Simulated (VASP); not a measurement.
Input of a VASP 6.6.1 run:

The input INCAR:

```
SYSTEM = MgO
PREC = Accurate ; ENCUT = 600
EDIFF = 1E-6 ; ISMEAR = 0
SIGMA = 0.05 ; LREAL = .FALSE.
LASPH = .TRUE. ; NELM = 120
ALGO = Normal ; ISIF = 2
LWAVE = .FALSE. ; LCHARG = .FALSE.
NBANDS = 24 ; GGA_COMPAT = .FALSE.
```

KPOINTS

```
regular mesh
0
G
  12 12 6
  0 0 0
```

Contents of POSCAR:

```
MgO
1.0
    3.5846369696      0.0000000000      0.0000000000
   -1.7923184848      3.1043866790      0.0000000000
    0.0000000000      0.0000000000      3.9521304572
Mg O
2 2
Direct
    0.6666666667      0.3333333333      0.7500000000
    0.3333333333      0.6666666667      0.2500000000
    0.6666666667      0.3333333333      0.2500000000
    0.3333333333      0.6666666667      0.7500000000
```

Potentials or basis: VASP PAW LDA potentials, release 64 (Mg_sv, O).

Launch:

```bash
$ cat potpaw_LDA.64/Mg_sv/POTCAR potpaw_LDA.64/O/POTCAR > POTCAR
$ mpirun -np 1 vasp_std > vasp.out
```

(1) What does it give for the band gap on the k mesh?

(2) What does it give for the pressure?

## Answers

(1) 3.44 eV, direct.

(2) -1.1 GPa.

Caveat: the cutoff is under 1.25 times the usual one of these potentials, so pressure, stress and relaxed cells hold a basis-set (Pulay) error.

A closer look at the VASP input:

A setting needs another look in the VASP run above. ENCUT = 600 eV leaves little margin over the default cutoff (ENMAX) of the Mg_sv potential. An incomplete basis shows most in the stress, where it acts as a false pressure (Pulay stress), and so also in a relaxed cell. The usual choice for stresses is about 1.3 times the largest ENMAX.

The run was repeated with this line in the INCAR, and nothing else changed:

```
ENCUT = 650
```

|  | first run | second run |
| --- | --- | --- |
| pressure (GPa) | -1.07 | -1.40 |
| gap on the k mesh (eV) | 3.44 | 3.44 |

With the change the pressure falls by 0.33 GPa. As far as this setting goes, the second run's values are the better ones. The other settings and the input cell are as before, and weren't tested.

Both runs used VASP 6.6.1, the later one in a build with local bug fixes that don't change this comparison. The second took 84 s on one core of an Intel Xeon Platinum 8375C, on a shared host.
